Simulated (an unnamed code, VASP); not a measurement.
**SiGe in two plane-wave programs**

Wanted: the spread between two codes on one cell, functional and k mesh. The cell is taken from a series of runs on this material, whose earlier steps may have relaxed, scaled, displaced or heated it; both programs get it as it stands.

Program: the unnamed code. Level of theory: plane waves, with VASP 6.6.1 beside it; PBE. Results are calculated unless marked as measured.

### Step 1. The structure

The cell holds 2 atoms: 1 Si and 1 Ge. Cell: a = 3.902 Å, b = 3.902 Å, c = 24.900 Å, α = 90.0°, β = 90.0°, γ = 120.0°. Vacuum lies along c.

### Step 2. VASP: zone-centre phonons, PBE, pair 1

Second derivatives magnify differences that forces hide, and they need a tight electronic threshold.

Lines of VASP's logs that name or quote its potential files are left out.

INCAR

```
SYSTEM = SiGe
PREC = Accurate
ENCUT = 500
EDIFF = 1E-08
NELM = 120
ISMEAR = 1
SIGMA = 0.2
LREAL = .FALSE.
ALGO = Normal
GGA = PE
NBANDS = 15
LORBIT = 11
LWAVE = .FALSE.
LCHARG = .FALSE.
ISIF = 2
LDIPOL = .TRUE.
IDIPOL = 3
DIPOL = 0.5 0.5 0.402
LVHAR = .TRUE.
IBRION = 8
LASPH = .TRUE.
GGA_COMPAT = .FALSE.
NELMDL = -8
KPAR = 2
```

POSCAR

```
SiGe
1.0
    3.9018498657      0.0000000000      0.0000000000
   -1.9509249329      3.3791011055      0.0000000000
    0.0000000000      0.0000000000     24.9000000000
Si Ge
1 1
Direct
    0.3333333333      0.6666666667      0.4136350573
    0.6666666667      0.3333333333      0.3895777941
```

KPOINTS

```
Automatic mesh
0
Gamma
12 12 1
0 0 0
```

PAW data sets: Si and Ge_d (PBE family, release 64).

Run with:

```
> mpirun -np 2 vasp_std
```

Numbers of over 12 decimals in the logs are rounded to 6 here.

The log of the run:

```text
[banner, memory and clock lines left out]
running    2 mpi-ranks, on    1 nodes
 distrk:  each k-point on    1 cores,    2 groups
 distr:  one band on    1 cores,    1 groups

 POSCAR found type information on POSCAR SiGe
 POSCAR found :  2 types and       2 ions
 LDA part: xc-table for (Slater+PW92), standard interpolation
 POSCAR, INCAR and KPOINTS ok, starting setup
 FFT: planning ... GRIDC
 FFT: planning ... GRID_SOFT
 FFT: planning ... GRID
 WAVECAR not read
 entering main loop
       N       E                     dE             d eps       ncg     rms          rms(c)
DAV:   1     0.861058781278E+02    0.86106E+02   -0.78316E+03   642   0.952E+02
DAV:   2    -0.363270883537E+00   -0.86469E+02   -0.83671E+02   696   0.200E+02
DAV:   3    -0.858300705555E+01   -0.82197E+01   -0.81937E+01   725   0.759E+01
DAV:   4    -0.898595393594E+01   -0.40295E+00   -0.40261E+00   809   0.206E+01
DAV:   5    -0.900704403952E+01   -0.21090E-01   -0.21090E-01   867   0.396E+00
DAV:   6    -0.900737896882E+01   -0.33493E-03   -0.33493E-03   872   0.512E-01
DAV:   7    -0.900739234922E+01   -0.13380E-04   -0.13380E-04   911   0.925E-02
DAV:   8    -0.900739283035E+01   -0.48113E-06   -0.48132E-06   894   0.164E-02    0.381E+00
DAV:   9    -0.885382326879E+01    0.15357E+00   -0.85652E-02   766   0.196E+00    0.225E+00
DAV:  10    -0.876404367833E+01    0.89780E-01   -0.20391E-01   787   0.303E+00    0.223E-01
DAV:  11    -0.876439110534E+01   -0.34743E-03   -0.21070E-02   745   0.114E+00    0.152E-01
DAV:  12    -0.876319317760E+01    0.11979E-02   -0.14087E-03   888   0.248E-01    0.100E-01
DAV:  13    -0.876198944487E+01    0.12037E-02   -0.53918E-04   752   0.102E-01    0.327E-02
DAV:  14    -0.876158218658E+01    0.40726E-03   -0.37633E-04   773   0.763E-02    0.324E-02
[...]
DAV:  21    -0.876250149921E+01   -0.48050E-04   -0.35324E-06   703   0.461E-03    0.395E-04
DAV:  22    -0.876250438628E+01   -0.28871E-05   -0.32630E-08   698   0.110E-03    0.264E-04
DAV:  23    -0.876251143689E+01   -0.70506E-05   -0.29484E-07   573   0.124E-03    0.194E-04
DAV:  24    -0.876251199454E+01   -0.55765E-06   -0.78859E-09   655   0.362E-04    0.979E-05
DAV:  25    -0.876251244995E+01   -0.45541E-06   -0.80980E-09   564   0.311E-04    0.101E-04
DAV:  26    -0.876251246828E+01   -0.18333E-07   -0.17554E-10   621   0.163E-04    0.374E-05
DAV:  27    -0.876251248194E+01   -0.13657E-07   -0.10089E-10   509   0.928E-05    0.861E-06
DAV:  28    -0.876251248610E+01   -0.41564E-08    0.75781E-11   530   0.510E-05
   1 F= -.87625125E+01 E0= -.87620283E+01  d E =-.145265E-02
 Linear response reoptimize wavefunctions to high precision
DAV:   1    -0.876251248656E+01   -0.46657E-09    0.10704E-10   502   0.325E-05
DAV:   2    -0.876251248652E+01    0.47294E-10    0.12053E-10   579   0.205E-05
 Linear response DOF=           4
 Linear response progress:
  Degree of freedom:   1/  4
       N       E                     dE             d eps       ncg     rms          rms(c)
RMM:   1    -0.205106253014E-01   -0.20511E-01    0.43476E-03  4829   0.136E+00
RMM:   2    -0.175950233070E-01    0.29156E-02   -0.34951E-03  3789   0.459E-01    0.850E-02
RMM:   3    -0.176566615537E-01   -0.61638E-04    0.12049E-04  3956   0.156E-01    0.518E-02
RMM:   4    -0.178354269973E-01   -0.17877E-03   -0.52881E-05  4152   0.712E-02    0.478E-03
RMM:   5    -0.178204086775E-01    0.15018E-04   -0.68894E-06  4642   0.199E-02    0.334E-03
RMM:   6    -0.178096021025E-01    0.10807E-04   -0.68834E-07  4594   0.725E-03    0.104E-03
RMM:   7    -0.178085473507E-01    0.10548E-05   -0.23865E-07  4629   0.241E-03    0.179E-04
RMM:   8    -0.178091608364E-01   -0.61349E-06   -0.56217E-09  4864   0.734E-04    0.512E-05
RMM:   9    -0.178091334902E-01    0.27346E-07   -0.12106E-08  4718   0.186E-04    0.295E-05
RMM:  10    -0.178091662907E-01   -0.32800E-07   -0.19824E-08  5005   0.627E-05    0.524E-06
RMM:  11    -0.178091590356E-01    0.72551E-08   -0.12045E-08  4727   0.185E-05    0.344E-06
 first order change of Fermi-energy  -0.87102E-05
 force on displaced ion       1 direction 1 : -14.078   0.195  -0.000
 Linear response progress:
  Degree of freedom:   2/  4
       N       E                     dE             d eps       ncg     rms          rms(c)
RMM:   1    -0.257302128990E-01   -0.25730E-01   -0.46193E-05  1056   0.102E+00
RMM:   2    -0.254954870869E-01    0.23473E-03   -0.18922E-03  1108   0.227E-01    0.842E-02
RMM:   3    -0.249160026998E-01    0.57948E-03   -0.70125E-04  1048   0.131E-01    0.400E-02
RMM:   4    -0.248758864080E-01    0.40116E-04   -0.55762E-05  1049   0.605E-02    0.244E-02
RMM:   5    -0.249120260589E-01   -0.36140E-04   -0.32367E-05  1123   0.347E-02    0.562E-03
RMM:   6    -0.249467747432E-01   -0.34749E-04   -0.25992E-06  1118   0.155E-02    0.374E-03
RMM:   7    -0.250087828887E-01   -0.62008E-04   -0.26577E-06  1192   0.906E-03    0.133E-03
RMM:   8    -0.250298214562E-01   -0.21039E-04   -0.10274E-06  1104   0.477E-03    0.909E-04
RMM:   9    -0.250487207065E-01   -0.18899E-04   -0.17466E-06  1251   0.324E-03    0.475E-04
RMM:  10    -0.250499598461E-01   -0.12391E-05   -0.61480E-07  1127   0.187E-03    0.257E-04
RMM:  11    -0.250484223171E-01    0.15375E-05   -0.42379E-07  1133   0.137E-03    0.148E-04
RMM:  12    -0.250458547164E-01    0.25676E-05   -0.10895E-07  1226   0.740E-04    0.779E-05
RMM:  13    -0.250448452457E-01    0.10095E-05   -0.43843E-09  1142   0.436E-04    0.455E-05
RMM:  14    -0.250442712308E-01    0.57401E-06    0.82265E-09  1146   0.291E-04    0.162E-05
RMM:  15    -0.250443139840E-01   -0.42753E-07   -0.14114E-08  1192   0.146E-04    0.160E-05
RMM:  16    -0.250445750615E-01   -0.26108E-06   -0.13013E-09  1162   0.120E-04    0.738E-06
RMM:  17    -0.250447552319E-01   -0.18017E-06    0.14010E-09  1183   0.531E-05    0.457E-06
RMM:  18    -0.250451162731E-01   -0.36104E-06    0.32149E-09  1233   0.457E-05    0.190E-06
RMM:  19    -0.250451779981E-01   -0.61725E-07    0.63253E-09  1160   0.177E-05    0.137E-06
RMM:  20    -0.250452678981E-01   -0.89900E-07    0.89858E-10  1208   0.148E-05    0.564E-07
RMM:  21    -0.250452819114E-01   -0.14013E-07    0.23815E-09  1089   0.854E-06    0.367E-07
RMM:  22    -0.250452855664E-01   -0.36550E-08    0.17175E-09  1129   0.529E-06    0.153E-07
 first order change of Fermi-energy  -0.24203E+00
 force on displaced ion       1 direction 3 :  -0.000   0.000  -1.872
 Linear response progress:
  Degree of freedom:   3/  4
       N       E                     dE             d eps       ncg     rms          rms(c)
RMM:   1    -0.186598265576E+00   -0.18660E+00    0.74348E+00  2590   0.564E+01
RMM:   2    -0.194539953801E+00   -0.79417E-02   -0.16536E-02  4117   0.964E-01    0.935E-02
RMM:   3    -0.194671038730E+00   -0.13108E-03   -0.11837E-03  4263   0.305E-01    0.545E-02
RMM:   4    -0.194715009327E+00   -0.43971E-04   -0.13986E-04  4394   0.119E-01    0.490E-03
RMM:   5    -0.194717429599E+00   -0.24203E-05   -0.23006E-05  4655   0.471E-02    0.251E-03
RMM:   6    -0.194712960728E+00    0.44689E-05   -0.21131E-06  4732   0.180E-02    0.474E-04
RMM:   7    -0.194714267626E+00   -0.13069E-05   -0.10989E-07  4851   0.736E-03    0.284E-04
RMM:   8    -0.194715240427E+00   -0.97280E-06   -0.25211E-08  4925   0.299E-03    0.888E-05
RMM:   9    -0.194715395710E+00   -0.15528E-06    0.33888E-08  4920   0.129E-03    0.267E-05
RMM:  10    -0.194715320070E+00    0.75641E-07   -0.51991E-09  4918   0.582E-04    0.125E-05
RMM:  11    -0.194715393336E+00   -0.73267E-07   -0.69600E-08  4955   0.257E-04    0.577E-06
RMM:  12    -0.194715423009E+00   -0.29672E-07   -0.90520E-08  4984   0.123E-04    0.157E-06
RMM:  13    -0.194715430696E+00   -0.76871E-08   -0.72731E-08  4931   0.601E-05    0.230E-06
 first order change of Fermi-energy  -0.41938E-04
 force on displaced ion       2 direction 1 : -14.073   0.195  -0.000
 Linear response progress:
  Degree of freedom:   4/  4
       N       E                     dE             d eps       ncg     rms          rms(c)
RMM:   1    -0.198451231442E+00   -0.19845E+00    0.95656E+00   667   0.650E+01
RMM:   2    -0.206809728641E+00   -0.83585E-02   -0.14957E-02  1160   0.924E-01    0.266E-01
RMM:   3    -0.198239419886E+00    0.85703E-02   -0.11518E-02  1043   0.662E-01    0.801E-02
RMM:   4    -0.197932591474E+00    0.30683E-03   -0.91067E-04  1070   0.318E-01    0.480E-02
RMM:   5    -0.197961782067E+00   -0.29191E-04   -0.32898E-04  1177   0.157E-01    0.222E-02
RMM:   6    -0.198203384900E+00   -0.24160E-03   -0.69110E-05  1083   0.719E-02    0.125E-02
RMM:   7    -0.198380542316E+00   -0.17716E-03   -0.26484E-05  1197   0.323E-02    0.516E-03
RMM:   8    -0.198450556108E+00   -0.70014E-04   -0.13509E-05  1163   0.139E-02    0.293E-03
RMM:   9    -0.198482781890E+00   -0.32226E-04   -0.15137E-05  1238   0.995E-03    0.150E-03
RMM:  10    -0.198495474431E+00   -0.12693E-04   -0.84464E-06  1114   0.899E-03    0.754E-04
RMM:  11    -0.198487468477E+00    0.80060E-05   -0.20283E-06  1124   0.535E-03    0.428E-04
RMM:  12    -0.198480910636E+00    0.65578E-05   -0.45079E-07  1131   0.195E-03    0.262E-04
RMM:  13    -0.198476489922E+00    0.44207E-05   -0.24065E-07  1127   0.259E-03    0.122E-04
RMM:  14    -0.198473915599E+00    0.25743E-05   -0.41362E-08  1113   0.111E-03    0.534E-05
RMM:  15    -0.198473355533E+00    0.56007E-06   -0.72938E-09  1219   0.405E-04    0.293E-05
RMM:  16    -0.198473539121E+00   -0.18359E-06    0.49438E-09  1128   0.370E-04    0.179E-05
RMM:  17    -0.198473727855E+00   -0.18873E-06    0.22703E-09  1129   0.156E-04    0.103E-05
RMM:  18    -0.198474463219E+00   -0.73536E-06    0.46380E-09  1234   0.865E-05    0.588E-06
RMM:  19    -0.198474807629E+00   -0.34441E-06    0.70880E-09  1137   0.675E-05    0.351E-06
RMM:  20    -0.198475038033E+00   -0.23040E-06    0.77539E-10  1121   0.429E-05    0.129E-06
RMM:  21    -0.198475080112E+00   -0.42079E-07    0.13168E-09  1222   0.213E-05    0.693E-07
RMM:  22    -0.198475091865E+00   -0.11753E-07    0.20160E-09  1192   0.115E-05    0.445E-07
RMM:  23    -0.198475093830E+00   -0.19651E-08    0.16024E-09  1138   0.110E-05    0.159E-07
 first order change of Fermi-energy   0.42631E+00
 force on displaced ion       2 direction 3 :  -0.000   0.000  -6.908
 Linear response finished
```

From OUTCAR (step 2):

```text
ion  position               nearest neighbor table
   1  0.333  0.667  0.414-   2 2.33   2 2.33   2 2.33
   2  0.667  0.333  0.390-   1 2.33   1 2.33   1 2.33

  LATTYP: Found a hexagonal cell.
 ALAT       =     3.9018498657
 C/A-ratio  =     6.3815884406

 Subroutine GETGRP returns: Found  6 space group operations
 (whereof  6 operations were pure point group operations)

The static configuration has the point symmetry C_3v.

 Found     19 irreducible k-points:

   k-points           NKPTS =     19   k-points in BZ     NKDIM =     19   number of bands    NBANDS=     15

   dimension x,y,z NGX =    28 NGY =   28 NGZ =  192
   dimension x,y,z NGXF=    56 NGYF=   56 NGZF=  384

   ENCUT  =  500.0 eV  36.75 Ry    6.06 a.u.   7.11  7.11 45.40*2*pi/ulx,y,z

   NELECT =      18.0000    total number of electrons

 k-points in reciprocal lattice and weights: Automatic mesh
   0.00000000  0.00000000  0.00000000       0.007
   0.08333333  0.00000000  0.00000000       0.042
   0.16666667  0.00000000  0.00000000       0.042
   0.25000000  0.00000000  0.00000000       0.042
   0.33333333  0.00000000  0.00000000       0.042
   0.41666667  0.00000000  0.00000000       0.042
   0.50000000  0.00000000  0.00000000       0.021
   0.08333333  0.08333333  0.00000000       0.042
   0.16666667  0.08333333  0.00000000       0.083
[...]
0.33333333  0.25000000  0.00000000       0.083
   0.33333333  0.33333333  0.00000000       0.014

 dipolmoment           0.000000      0.000000      0.007198 electrons x Angstroem

 average (electrostatic) potential at core
       1 -92.7799       2 -82.2271

  Total        0.6274993      0.6274993     -0.0208515     -0.0000000     -0.0000000      0.0000000
  in kB        3.0623352      3.0623352     -0.1017597     -0.0000000     -0.0000000      0.0000000
  external PRESSURE =       2.0076369 kB  Pullay stress =       0.0000000 kB

  energy-cutoff  :      500.00
  volume of cell :      328.30
      direct lattice vectors                 reciprocal lattice vectors
     3.901849866  0.000000000  0.000000000     0.256288692  0.147968346  0.000000000
    -1.950924933  3.379101106  0.000000000     0.000000000  0.295936691  0.000000000
     0.000000000  0.000000000 24.900000000     0.000000000  0.000000000  0.040160643

 POSITION                                       TOTAL-FORCE (eV/Angst)
 -----------------------------------------------------------------------------------
     -0.00000      2.25273     10.29951         0.000000      0.000000     -0.008247
      1.95092      1.12637      9.70049        -0.000000      0.000000      0.008247
 -----------------------------------------------------------------------------------
    total drift:                               -0.000003      0.000001      0.000846

 Eigenvectors and eigenvalues of the dynamical matrix
 ----------------------------------------------------

   1 f  =   13.033739 THz    81.893398 2PiTHz  434.758737 cm-1    53.903189 meV
             X         Y         Z           dx          dy          dz
     -0.000000  2.252734 10.299513    -0.321481    0.786012    0.000000
      1.950925  1.126367  9.700487     0.199899   -0.488749   -0.000000

   2 f  =   13.033739 THz    81.893398 2PiTHz  434.758737 cm-1    53.903189 meV
             X         Y         Z           dx          dy          dz
     -0.000000  2.252734 10.299513    -0.786012   -0.321481   -0.000000
      1.950925  1.126367  9.700487     0.488749    0.199899    0.000000

   3 f  =    6.616862 THz    41.574972 2PiTHz  220.714767 cm-1    27.365131 meV
             X         Y         Z           dx          dy          dz
     -0.000000  2.252734 10.299513    -0.000000   -0.000000    0.653842
      1.950925  1.126367  9.700487     0.000000   -0.000000   -0.756631

   4 f/i=    0.001112 THz     0.006985 2PiTHz    0.037081 cm-1     0.004597 meV
             X         Y         Z           dx          dy          dz
     -0.000000  2.252734 10.299513    -0.106516    0.517194   -0.000000
      1.950925  1.126367  9.700487    -0.171301    0.831758   -0.000000

   5 f/i=    0.001112 THz     0.006985 2PiTHz    0.037081 cm-1     0.004597 meV
             X         Y         Z           dx          dy          dz
     -0.000000  2.252734 10.299513    -0.517194   -0.106516    0.000000
      1.950925  1.126367  9.700487    -0.831758   -0.171301    0.000000

   6 f/i=    2.059596 THz    12.940825 2PiTHz   68.700736 cm-1     8.517802 meV
             X         Y         Z           dx          dy          dz
     -0.000000  2.252734 10.299513     0.000000   -0.000000   -0.756631
      1.950925  1.126367  9.700487     0.000000   -0.000000   -0.653842

 ELASTIC MODULI CONTR FROM IONIC RELAXATION (kBar)
 Direction    XX          YY          ZZ          XY          YZ          ZX
 --------------------------------------------------------------------------------
 XX        -910.1472   -851.8719   -845.8802      0.0000    -23.3242      0.0000
 YY        -851.8719   -910.1472   -845.8802      0.0000     23.3242     -0.0000
 ZZ        -845.8802   -845.8802   -812.1517      0.0000      0.0000     -0.0000
 XY           0.0000      0.0000      0.0000    -29.1377     -0.0000    -27.8039
 YZ         -23.3242     23.3242      0.0000     -0.0000    -18.6706      0.0000
 ZX           0.0000     -0.0000     -0.0000    -27.8039      0.0000    -26.5312
 --------------------------------------------------------------------------------

 vacuum level on the upper side and lower side of the slab         1.328         1.229
```

Energies printed during the response cycles are not total energies of the cell.

### Going back: the dipole correction in a response run

The input of VASP's phonon run in step 2 combines linear response (IBRION = 8) with the dipole correction (LDIPOL). VASP doesn't warn of that, but in this version the combination can spoil the modes that move atoms along the normal. The modes show it: a free slab can be moved in any direction at no cost, so three of them must be zero, yet only two lie within 10 cm⁻¹ of zero.

The rerun leaves the dipole correction out. Changes to INCAR:

```diff
-LDIPOL = .TRUE.
-IDIPOL = 3
-DIPOL = 0.5 0.5 0.402
-LVHAR = .TRUE.
-KPAR = 2
+KPAR = 4
```

KPAR shares the k points among the ranks. Before and after:

| run | LDIPOL |
| --- | --- |
| first run | on |
| rerun | off |
| finite displacements | on |

The modes in cm⁻¹, with imaginary ones negative and each column sorted, so that a row need not be the same vibration throughout:

| no. | first run | rerun | finite displacements |
| --- | --- | --- | --- |
| 1 | -68.7 | -0.8 | -0.5 |
| 2 | 0.0 | 0.0 | -0.1 |
| 3 | 0.0 | 0.0 | -0.1 |
| 4 | 220.7 | 200.3 | 200.5 |
| 5 | 434.8 | 434.9 | 426.9 |
| 6 | 434.8 | 434.9 | 426.9 |

Finite displacements (IBRION = 6) are an independent check, and do work with the dipole correction. Row by row, the rerun and that check differ by at most 8.0 cm⁻¹. The first run was on 2 MPI ranks of Intel Xeon Platinum 8375C at 2.90GHz (Ice Lake), shared host. The new runs used another build of VASP 6.6.1, on 4 MPI ranks of AMD EPYC (Zen 3) in a virtual machine, shared host.

Row by row, the first run and the rerun differ most at no. 1 (-68.7 against -0.8 cm⁻¹) and no. 4 (220.7 against 200.3 cm⁻¹). The new values replace the first ones. The other numbers above are still those of the first settings.

[end of part 1 of 2]

[Lines on the potential files, build, host, timing and source positions are cut from VASP's logs without a mark.]

[Logs are printed without paths, hosts, clocks, repeated set-up lines and the standing remarks that a program may print on its own settings, such as how far it seeks lower states.]

[Hosts, paths, dates, database ids (printed as entryN), source tags and the programs' standing remarks are cut or masked in the printed files.]

[VASP runs that did not converge can be left out without a line of their own.]
